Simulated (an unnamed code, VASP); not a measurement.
# HfO2: VASP beside the unnamed code

Wanted: the spread between two codes on one cell, functional and k mesh. The cell is taken from a series of runs on this material, whose earlier steps may have relaxed, scaled, displaced or heated it; both programs get it as it stands.

Method: plane waves, with VASP 6.6.1 beside it; PBE, in the unnamed code.

**1. Starting point**

The cell holds 3 atoms: 1 Hf and 2 O. Cell: a = 3.274 Å, b = 3.158 Å, c = 28.700 Å, α = 90.0°, β = 90.0°, γ = 121.2°. Vacuum lies along c.

**2. The unnamed code: zone-centre phonons, PBE, pair 1**

The unnamed code runs on its PAW soft_1 files.

Second derivatives magnify differences that forces hide, and they need a tight electronic threshold.

File input.yaml:

```yaml
crystal:
  lattice:
    - [3.274052343, 0.0, 0.0]
    - [-1.6370261715, 2.7003928594, 0.0]
    - [0.0, 0.0, 28.7]
  atoms:
    - { symbol: Hf, position: [0.3332720125, 0.6665440251, 0.3484320557] }
    - { symbol: O, position: [0.666697327, 0.3333946541, 0.3886924549] }
    - { symbol: O, position: [0.666697327, 0.3333946541, 0.3081716565] }
  periodic: [true, true, false]
kpoints:
  mp_grid: { grid: [12, 12, 1] }
hamiltonian:
  xc: pbe
  pseudopotentials: { kind: paw, paw: { folder: soft_1 } }
scf:
  occupations: { method: fixed }
output:
  eigenvalues: true
phonons:
  method: dfpt
```

Launch:

```sh
$ dft run input.yaml --threads 4 --pin off --max-ram 16384MiB --backend cpu --events-out ev --progress --plain --runs-dir out
```

Numbers of over 12 decimals in the logs are rounded to 6 here.

Log:

```text
Warning: crystal.symmetry: narrowed to the stabiliser of the run's FFT grids — unitary ops 4 → 2. A phonons.method: dfpt run fills in the rows of the dynamical matrix that it does not solve by its symmetry operations, which is exact only for operations that map its FFT grids onto themselves: filled in by any other, the frequencies could depend on the order in which like atoms are typed, or, by more than the grids' own error, on where the crystal sits among the grids' points. Excluded: 2 operations. The run can therefore solve more perturbations, solve them on more k-points, or both, and cost more. [rest of the remark cut]
Engine: dft, aarch64-unknown-linux-gnu
Pseudopotentials: kind: paw
Pseudopotential: Hf, paw, valence charge 26, recommended cutoff 420 eV (normal), soft_1/Hf.paw
Pseudopotential: O, paw, valence charge 6, recommended cutoff 420 eV (normal), soft_1/O.paw
Functional definition: PBE
  parameter kappa = 0.804
  parameter beta = 0.066725
  exchange = pbe_x(kappa = kappa, mu = beta*pi^2/3)
  correlation = pbe_c(beta = beta)
Crystal: 3 atoms, lattice volume = 253.743 Å³
Basis set: ecut = 420 eV, 4987 PW (Γ), exchange–correlation on 48×48×384 points (8 copies of the dense FFT grid, shifted against one another)
Bands: 23, of which v1, the nominal top of the filled ones, is band 19 counted from 1 (18 counted from 0)
Symmetry: 4 space group operations
k-points: 43 of 144 (irreducible under 2 space group operations, time reversal used)
Non-local potential: Hf, projectors of the file, l = 0: 3, l = 1: 2, l = 2: 2, l = 3: 3
Non-local potential: O, projectors of the file, l = 0: 2, l = 1: 2, l = 2: 1
PAW form: soft (Blöchl's): semilocal exchange-correlation on the pseudo side does not see the compensation charge
PAW one-centre angular grid: Hf, 590 points (default); XC on 64 Gauss nodes
PAW one-centre angular grid: O, 110 points (default); XC on 64 Gauss nodes
Initial density: superposition of atomic densities (neutral atoms: chi_scale 0, normalization atom)
Initial wavefunctions: pseudopotential atomic-orbital guess
Functional: x = pbe(κ = 0.804, μ = 0.219515), c = pbe(β = 0.066725)
SCF iter   1: F=—  HF=-16864.363907 eV  |F-HF|=—  |Δ(HF+E_count)|=         —  Δρ=7.45e-2  dr2=1.67e1  ethr=3.10e-3  ⟨swp⟩=6.9  Hψ=5181  notcnv=0  defer=75
preconditioner: auto → Resta (q_TF=auto, 1.988 Å⁻¹)  ε∞=1.6  [insulator: Δε(μ)=5.403 eV  Ē_g=17.527 eV  n_scr=18 (ndim 8)  ℏωp=14.0 eV  f_vac=0.807  ε∞_Penn≈1.6  vacuum switching on, ρ_ref=2.2e-2 e/Å³]
SCF iter   2: F=—  HF=-16861.590963 eV  |F-HF|=—  |Δ(HF+E_count)|=    2.77e0  Δρ=6.06e-2  dr2=7.17e0  ethr=3.10e-3  ⟨swp⟩=5.3  Hψ=3718  notcnv=0  defer=69
SCF iter   3: F=—  HF=-16860.179762 eV  |F-HF|=—  |Δ(HF+E_count)|=    1.41e0  Δρ=1.23e-2  dr2=3.69e-1  ethr=3.10e-3  ⟨swp⟩=4.2  Hψ=2791  notcnv=0  defer=75
SCF iter   4: F=—  HF=-16860.152202 eV  |F-HF|=—  |Δ(HF+E_count)|=   2.76e-2  Δρ=6.06e-3  dr2=1.36e-1  ethr=9.72e-4  ⟨swp⟩=4.1  Hψ=2884  notcnv=0  defer=83
SCF iter   5: F=—  HF=-16860.115581 eV  |F-HF|=—  |Δ(HF+E_count)|=   3.66e-2  Δρ=2.72e-3  dr2=3.25e-2  ethr=3.57e-4  ⟨swp⟩=3.1  Hψ=2117  notcnv=0  defer=86
SCF iter   6: F=—  HF=-16860.108089 eV  |F-HF|=—  |Δ(HF+E_count)|=   7.49e-3  Δρ=5.49e-4  dr2=1.20e-3  ethr=8.56e-5  ⟨swp⟩=3.2  Hψ=1923  notcnv=0  defer=86
SCF iter   7: F=—  HF=-16860.107904 eV  |F-HF|=—  |Δ(HF+E_count)|=   1.84e-4  Δρ=1.48e-4  dr2=3.47e-5  ethr=3.16e-6  ⟨swp⟩=3.2  Hψ=2342  notcnv=0  defer=86
SCF iter   8: F=—  HF=-16860.107925 eV  |F-HF|=—  |Δ(HF+E_count)|=   2.07e-5  Δρ=9.22e-5  dr2=4.14e-5  ethr=9.12e-8  ⟨swp⟩=3.8  Hψ=2427  notcnv=0  defer=86
SCF iter   9: F=—  HF=-16860.107916 eV  |F-HF|=—  |Δ(HF+E_count)|=   9.01e-6  Δρ=2.00e-5  dr2=1.08e-6  ethr=9.12e-8  ⟨swp⟩=2.5  Hψ=1353  notcnv=0  defer=86
SCF iter  10: F=—  HF=-16860.107913 eV  |F-HF|=—  |Δ(HF+E_count)|=   2.71e-6  Δρ=3.32e-6  dr2=2.07e-8  ethr=2.84e-9  ⟨swp⟩=3.3  Hψ=2340  notcnv=0  defer=86
SCF iter  11: F=—  HF=-16860.107913 eV  |F-HF|=—  |Δ(HF+E_count)|=   7.41e-9  Δρ=1.65e-6  dr2=3.63e-9  ethr=5.46e-11  ⟨swp⟩=3.8  Hψ=2596  notcnv=0  defer=86
SCF iter  12: F=—  HF=-16860.107913 eV  |F-HF|=—  |Δ(HF+E_count)|=  4.44e-10  Δρ=4.05e-7  dr2=2.72e-10  ethr=9.55e-12  ⟨swp⟩=3.1  Hψ=2017  notcnv=0  defer=86
SCF iter  13: F=-16860.107913 eV  HF=-16860.107913 eV  |F-HF|=2.18e-11  |Δ(HF+E_count)|=  2.91e-11  Δρ=1.90e-7  dr2=5.57e-11  ethr=1.00e-12  ⟨swp⟩=19.0  Hψ=10047  notcnv=0
SCF 1 converged in 13 iterations: F = -16860.107913 eV  dr2 = 5.57e-11
  greatest PAW one-centre occupation: 0.999 electrons in one spin orbital (limit 2), on the Hf atom at site 0 (counted from 0), in its partial waves of l = 0
DFPT response loops at Γ: preconditioner auto → none (the input reference at scf.mixing.eps_inf says where Resta's filter doesn't serve); β = 0.50; Broyden in place of MSR1
SCF converged after 13 iterations
Free energy (F): -16860.107913 eV
Harris-Foulkes:  -16860.107913 eV  (|F-HF|=2.18e-11)
Internal energy: -16860.107913 eV  (E = F + TS)
E sigma→0 (E₀):  -16860.107913 eV
Fermi energy:    -7.900876 eV
--- Per-component energies (eV) ---
  E_band       = -859.666831
  E_kinetic    = 737.734591
  E_local      = -99702.365772  (includes V_loc(G=0)·N_el)
  E_nonlocal   = 166.575127
  E_hartree    = 49259.707766
  E_xc         = -408.006805
  E_vxc        = -435.179613  (∫ρ·V_xc dr)
  E_paw        = -8022.775562  (= ΣΔE_a)
  E_vpaw       = -145.849163  (= ΣTr[D̂ρ^β])
  E_aug_tail   = 0.001652  (compensation charges beyond the density's cutoff)
  E_ewald      = 41109.021089
  E_smearing   = -0.000000  (= −TS)
  E_closure    = -0.000000  (closes the sum)
  Σ components = -16860.107913   (vs F -16860.107913, Δ=0.00e0)
--- Band table (eV; the first three rows and the last of 43) ---
  k-point 0: bands = [... 15 lower, -10.9541, -9.7769, -9.7439, -8.0792, -4.6602, -3.0766, -2.3977, -1.8476]
  k-point 1: bands = [... 15 lower, -11.1583, -9.8737, -9.8284, -8.0312, -4.4535, -3.2164, -2.3617, -1.8650]
  k-point 2: bands = [... 15 lower, -10.9321, -10.1220, -10.0421, -7.9517, -4.6701, -2.6698, -2.2371, -2.2367]
  k-point 42: bands = [... 15 lower, -10.9741, -10.1683, -9.6465, -8.0268, -6.0076, -2.8795, -1.4521, -0.5795]
--- Phonons (Γ-DFPT): 9 representative perturbations + reference, on 43 of 144 k-points (Σ response iterations 41) ---
  ASR residual: 1.684e-4 → 0.000e0 eV/Å²; symmetrization residual: 3.756e-6 eV/Å²
  The last average, over the group as it would stand without the narrowing to the FFT grids, took up to 1.252e-5 eV/Å² of the zone centre's force constants
  ASR residual per site (eV/Å²): 1.68e-4 1.03e-4 1.03e-4
  Γ frequencies (cm⁻¹): -251.37 -240.82 0.00 0.00 0.00 317.58 333.73 508.27 678.46
  non-analytic LO–TO correction: not included (Born effective charges unavailable; polar crystals: no LO–TO splitting at Γ)
```

Run time: 69 s. Hardware: 4 threads of Arm Neoverse V2, shared host; peak memory 1.2 GiB.

(Continued in part 2 of 3.)

[Lines on the potential files, build, host, timing and source positions are cut from VASP's logs without a mark.]

[Logs are printed without paths, hosts, clocks, repeated set-up lines and the standing remarks that a program may print on its own settings, such as how far it seeks lower states.]

[Hosts, paths, dates, database ids (printed as entryN), source tags and the programs' standing remarks are cut or masked in the printed files.]

[VASP runs that did not converge can be left out without a line of their own.]
